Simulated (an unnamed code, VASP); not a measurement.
# SiTe2: VASP beside the unnamed code, part 2 of 2

One calculation is typed for both programs; each brings its own data sets. How far apart do they land? The cell is taken from a series of runs on this material, whose earlier steps may have relaxed, scaled, displaced or heated it; both programs get it as it stands.

VASP 6.6.1 and the unnamed code.

So far: The starting structure; VASP: zone-centre phonons, PBE.

### Step 3. The unnamed code: zone-centre phonons, PBE

Level of this step: the unnamed code beside VASP: Kohn-Sham DFT, plane waves, PBE (unnamed code).

The unnamed code runs on its PAW soft_1 files.

The same cell, functional, mesh and smearing now go to the unnamed code, which takes its cutoff from its data sets.

input.yaml reads:

```yaml
crystal:
  lattice:
    - [3.6138216524, 0.0, 0.0]
    - [-1.8069108262, 3.0986746096, 0.0]
    - [0.0, 0.0, 31.0]
  atoms:
    - { symbol: Si, position: [0.3319411298, 0.6638822596, 0.3225806452] }
    - { symbol: Te, position: [0.6673627684, 0.3347255369, 0.3837934798] }
    - { symbol: Te, position: [0.6673627684, 0.3347255369, 0.2613678106] }
  periodic: [true, true, false]
kpoints:
  mp_grid: { grid: [15, 15, 1] }
hamiltonian:
  xc: pbe
  pseudopotentials: { kind: paw, paw: { folder: soft_1 } }
scf:
  occupations: { method: methfessel_paxton, width: 0.2 }
output:
  eigenvalues: true
phonons:
  method: dfpt
```

The run is started by

```sh
$ dft run input.yaml --threads 4 --pin off --max-ram 16384MiB --backend cpu --events-out ev --progress --plain --runs-dir out
```

Numbers of over 12 decimals in the logs are rounded to 6 here.

What it wrote:

```text
Warning: crystal.symmetry: narrowed to the stabiliser of the run's FFT grids — unitary ops 4 → 2. A phonons.method: dfpt run fills in the rows of the dynamical matrix that it does not solve by its symmetry operations, which is exact only for operations that map its FFT grids onto themselves: filled in by any other, the frequencies could depend on the order in which like atoms are typed, or, by more than the grids' own error, on where the crystal sits among the grids' points. Excluded: 2 operations. The run can therefore solve more perturbations, solve them on more k-points, or both, and cost more. [rest of the remark cut]
Engine: dft, aarch64-unknown-linux-gnu
Pseudopotentials: kind: paw
Pseudopotential: Si, paw, valence charge 4, recommended cutoff 420 eV (normal), soft_1/Si.paw
Pseudopotential: Te, paw, valence charge 16, recommended cutoff 420 eV (normal), soft_1/Te.paw
Functional definition: PBE
  parameter kappa = 0.804
  parameter beta = 0.066725
  exchange = pbe_x(kappa = kappa, mu = beta*pi^2/3)
  correlation = pbe_c(beta = beta)
Crystal: 3 atoms, lattice volume = 347.140 Å³
Basis set: ecut = 420 eV, 6663 PW (Γ), exchange–correlation on 60×60×432 points (8 copies of the dense FFT grid, shifted against one another)
Bands: 22, of which v1, the nominal top of the filled ones, is band 18 counted from 1 (17 counted from 0)
Symmetry: 4 space group operations
k-points: 64 of 225 (irreducible under 2 space group operations, time reversal used)
Non-local potential: Si, projectors of the file, l = 0: 2, l = 1: 2, l = 2: 1
Non-local potential: Te, projectors of the file, l = 0: 2, l = 1: 2, l = 2: 2, l = 3: 1
PAW form: soft (Blöchl's): semilocal exchange-correlation on the pseudo side does not see the compensation charge
PAW one-centre angular grid: Si, 110 points (default); XC on 64 Gauss nodes
PAW one-centre angular grid: Te, 590 points (default); XC on 64 Gauss nodes
Initial density: superposition of atomic densities (neutral atoms: chi_scale 0, normalization atom)
Initial wavefunctions: pseudopotential atomic-orbital guess
Functional: x = pbe(κ = 0.804, μ = 0.219515), c = pbe(β = 0.066725)
iter 1 solved again at ethr=1.56e-3 eV; its pass at ethr=3.10e-3 eV (dr2=5.60e-1 eV) is discarded
SCF iter   1: F=—  HF=-14595.125812 eV  |F-HF|=—  |Δ(HF+E_count)|=         —  Δρ=8.41e-3  dr2=5.83e-1  ethr=1.56e-3  ⟨swp⟩=1.4  Hψ=12978  notcnv=0
preconditioner: auto → LDOS  [metal: Δε(μ)=0.035 eV  Ē_g=7.933 eV  σ=0.200 eV  W_gap=0.15  n_scr=18 (ndim 8)  ℏωp=8.0 eV  f_vac=0.732  D(μ)=1.47/eV (n_scr^D=8)  β→1.0]
SCF iter   2: F=—  HF=-14595.074523 eV  |F-HF|=—  |Δ(HF+E_count)|=   5.13e-2  S|Δr|=    0.00e0  Δρ=3.59e-3  dr2=2.61e-1  ethr=1.56e-3  ⟨swp⟩=4.3  Hψ=3474  notcnv=0  defer=4
SCF iter   3: F=—  HF=-14595.035336 eV  |F-HF|=—  |Δ(HF+E_count)|=   3.92e-2  S|Δr|=    0.00e0  Δρ=1.25e-3  dr2=1.44e-2  ethr=7.24e-4  ⟨swp⟩=3.5  Hψ=3296  notcnv=0  defer=7
SCF iter   4: F=—  HF=-14595.032834 eV  |F-HF|=—  |Δ(HF+E_count)|=   2.50e-3  S|Δr|=    0.00e0  Δρ=1.79e-4  dr2=1.34e-4  ethr=4.00e-5  ⟨swp⟩=3.7  Hψ=3030  notcnv=0  defer=7
SCF iter   5: F=—  HF=-14595.032917 eV  |F-HF|=—  |Δ(HF+E_count)|=   8.27e-5  S|Δr|=    0.00e0  Δρ=3.84e-5  dr2=3.66e-6  ethr=3.72e-7  ⟨swp⟩=3.8  Hψ=3159  notcnv=0  defer=7
SCF iter   6: F=—  HF=-14595.032967 eV  |F-HF|=—  |Δ(HF+E_count)|=   4.98e-5  S|Δr|=    0.00e0  Δρ=6.25e-6  dr2=1.60e-7  ethr=1.02e-8  ⟨swp⟩=3.8  Hψ=3451  notcnv=0  defer=7
SCF iter   7: F=—  HF=-14595.032967 eV  |F-HF|=—  |Δ(HF+E_count)|=   1.75e-7  S|Δr|=    0.00e0  Δρ=1.28e-6  dr2=4.60e-9  ethr=4.45e-10  ⟨swp⟩=3.0  Hψ=2962  notcnv=0  defer=7
SCF iter   8: F=—  HF=-14595.032967 eV  |F-HF|=—  |Δ(HF+E_count)|=   1.79e-8  S|Δr|=    0.00e0  Δρ=2.81e-7  dr2=1.94e-10  ethr=1.28e-11  ⟨swp⟩=3.3  Hψ=3233  notcnv=0  defer=7
SCF iter   9: F=-14595.032967 eV  HF=-14595.032967 eV  |F-HF|=7.17e-10  |Δ(HF+E_count)|=   1.59e-9  S|Δr|=    0.00e0  Δρ=5.47e-8  dr2=8.16e-12  ethr=1.00e-12  ⟨swp⟩=17.5  Hψ=12589  notcnv=0
SCF 1 converged in 9 iterations: F = -14595.032967 eV  dr2 = 8.16e-12
  greatest PAW one-centre occupation: 0.998 electrons in one spin orbital (limit 2), on the Te atom at site 1 (counted from 0), in its partial waves of l = 2
DFPT response loops at Γ: preconditioner auto → none (partly filled bands, converged f_vac=0.736); β = 0.50; Broyden in place of MSR1
SCF converged after 9 iterations
Stability not checked: this state was not tested for a lower state beside it, because cold or Methfessel-Paxton smearing, or corrected tetrahedra, fill the levels in a way that the test cannot read (fill_not_monotonic; see scf.lower_state_search)
Free energy (F): -14595.032967 eV
Harris-Foulkes:  -14595.032967 eV  (|F-HF|=7.17e-10)
Internal energy: -14595.033168 eV  (E = F + TS)
E sigma→0 (E₀):  -14595.033017 eV
Entropy (-TS):   0.000201 eV (0.067 meV/atom)
Fermi energy:    -4.896046 eV
Step filling:    the computed levels leave a gap of 0.0098 eV = 0.0 smearing widths at the electron count; against every level under it full and every level over it empty, smearing changes F+E_penalty+E_count by -0.491 meV and its σ→0 estimate by -0.541 meV
--- Per-component energies (eV) ---
  E_band       = -991.961824
  E_kinetic    = 382.519654
  E_local      = -62029.783314  (includes V_loc(G=0)·N_el)
  E_nonlocal   = 152.363175
  E_hartree    = 30771.195037
  E_xc         = -300.760037
  E_vxc        = -250.602823  (∫ρ·V_xc dr)
  E_paw        = -9850.971939  (= ΣΔE_a)
  E_vpaw       = -788.848852  (= ΣTr[D̂ρ^β])
  E_aug_tail   = 0.000217  (compensation charges beyond the density's cutoff)
  E_ewald      = 26280.404040
  E_smearing   = 0.000201  (= −TS)
  E_closure    = -0.000000  (closes the sum)
  Σ components = -14595.032967   (vs F -14595.032967, Δ=0.00e0)
--- Band table (eV; the first three rows and the last of 64) ---
  k-point 0: bands = [... 14 lower, -4.4717, -4.3491, -3.6755, -3.2897, -3.1977, -1.4045 (-1.4045°), -1.3652, -0.8612]
  k-point 1: bands = [... 14 lower, -5.0964, -4.6368, -3.7123, -3.4014, -3.3431, -1.5707 (-1.5707°), -1.2542, -0.7187]
  k-point 2: bands = [... 14 lower, -6.2867, -5.0234, -4.7941, -3.6896, -3.2201, -1.9619, -0.9526, -0.4873]
  k-point 63: bands = [... 14 lower, -8.8102, -8.2937, -6.6765, -5.8135, -4.7572, -2.6651, -0.7953, -0.6149]
  ° read free of the cell's end (the report's vacuum.weakly_bound_levels)
--- Phonons (Γ-DFPT): 9 representative perturbations + reference, on 64 of 225 k-points (Σ response iterations 33) ---
  ASR residual: 3.604e-5 → 0.000e0 eV/Å²; symmetrization residual: 8.379e-6 eV/Å²
  The last average, over the group as it would stand without the narrowing to the FFT grids, took up to 1.776e-6 eV/Å² of the zone centre's force constants
  ASR residual per site (eV/Å²): 3.60e-5 1.10e-5 1.54e-5
  Γ frequencies (cm⁻¹): 0.00 0.00 0.00 49.22 50.11 114.58 146.43 147.99 151.88
  non-analytic LO–TO correction: not included (Born effective charges unavailable; polar crystals: no LO–TO splitting at Γ)
```

The job ended after 1.8 min (4 threads of Arm Neoverse V2, shared host; peak memory 1.9 GiB).

### Step 4. Differences

Known differences besides the potentials themselves: the unnamed code cuts the interaction across the vacuum, VASP repeats the sheet with a dipole correction (LDIPOL); the data sets hold 36 valence electrons in the unnamed code (on its PAW soft_1 files) and 16 in VASP; the cutoff is 420 eV in the unnamed code and 500 eV in VASP. Total energies have different zeros and are not compared.

The two programs side by side:

```tsv
quantity	unnamed code	VASP	difference
frequency 1 of the sorted lists (cm⁻¹)	0.0	-168.2	+168.2
```

That frequency is where the two lists differ most. Here are all the zone-centre modes by rising frequency (cm⁻¹; imaginary ones negative). Three are rigid translations and should lie at zero:

```tsv
program	modes
unnamed code	0.0, 0.0, 0.0, 49.2, 50.1, 114.6, 146.4, 148.0, 151.9
VASP	-168.2, -0.1, 0.0, 50.8, 50.9, 115.2, 149.4, 153.3, 156.0
```

Not compared: the zone-centre modes one by one (VASP has an acoustic mode far from zero). Where the cell holds vacuum, a pressure given here is an average over it and none of the material.

### Step 5. What came out

- difference in frequency 1 of the sorted lists (zone-centre phonons, PBE): 168 cm⁻¹

**Reading.** The difference in frequency 1 of the sorted lists is 168 cm⁻¹ (zone-centre phonons, PBE). The data sets hold unlike numbers of valence electrons (36 in the unnamed code and 16 in VASP), so part of the differences may come from the potentials. What causes the difference of the zone-centre phonons, PBE pair stays open here. How closely two codes agree says nothing of how well the functional describes the real material.

### Going back: the dipole correction in a response run

The run discussed here is shown in an earlier part, not in this one.

The input of VASP's phonon run of SiTe2 at PBE combines linear response (IBRION = 8) with the dipole correction (LDIPOL). VASP doesn't warn of that, but in this version the combination can spoil the modes that move atoms along the normal. The modes show it: a free slab can be moved in any direction at no cost, so three of them must be zero, yet only two lie within 10 cm⁻¹ of zero.

The rerun leaves the dipole correction out. Changes to INCAR:

```diff
-LDIPOL = .TRUE.
-IDIPOL = 3
-DIPOL = 0.5 0.5 0.323
-LVHAR = .TRUE.
-KPAR = 2
+KPAR = 8
```

KPAR shares the k points among the ranks. The runs side by side:

| run | LDIPOL |
| --- | --- |
| first run | on |
| rerun | off |
| finite displacements | on |

The modes in cm⁻¹, with imaginary ones negative and each column sorted, so that a row need not be the same vibration throughout:

| no. | first run | rerun | finite displacements | unnamed code, unchanged |
| --- | --- | --- | --- | --- |
| 1 | -168.2 | -0.1 | -0.1 | 0.0 |
| 2 | -0.1 | 0.0 | 0.0 | 0.0 |
| 3 | 0.0 | 0.0 | 0.0 | 0.0 |
| 4 | 50.8 | 50.8 | 49.5 | 49.2 |
| 5 | 50.9 | 50.9 | 50.5 | 50.1 |
| 6 | 115.2 | 115.3 | 115.3 | 114.6 |
| 7 | 149.4 | 149.4 | 148.7 | 146.4 |
| 8 | 153.3 | 149.9 | 149.5 | 148.0 |
| 9 | 156.0 | 153.3 | 153.3 | 151.9 |

Finite displacements (IBRION = 6) are an independent check, and do work with the dipole correction. Row by row, the rerun and that check differ by at most 1.4 cm⁻¹. The first run was on 2 MPI ranks of Intel Xeon 6975P-C (Granite Rapids), shared host. The new runs used another build of VASP 6.6.1, on 8 MPI ranks of AMD EPYC (Zen 4) in a virtual machine, shared host.

Row by row, the first run and the rerun differ most at no. 1 (-168.2 against -0.1 cm⁻¹). Row by row, the rerun and the unnamed code differ by at most 3.0 cm⁻¹. These values supersede the first ones. Other numbers and conclusions above still rest on the first settings, and may be off too.

[Lines on the potential files, build, host, timing and source positions are cut from VASP's logs without a mark.]

[Logs are printed without paths, hosts, clocks, repeated set-up lines and the standing remarks that a program may print on its own settings, such as how far it seeks lower states.]

[Hosts, paths, dates, database ids (printed as entryN), source tags and the programs' standing remarks are cut or masked in the printed files.]

[VASP runs that did not converge can be left out without a line of their own.]
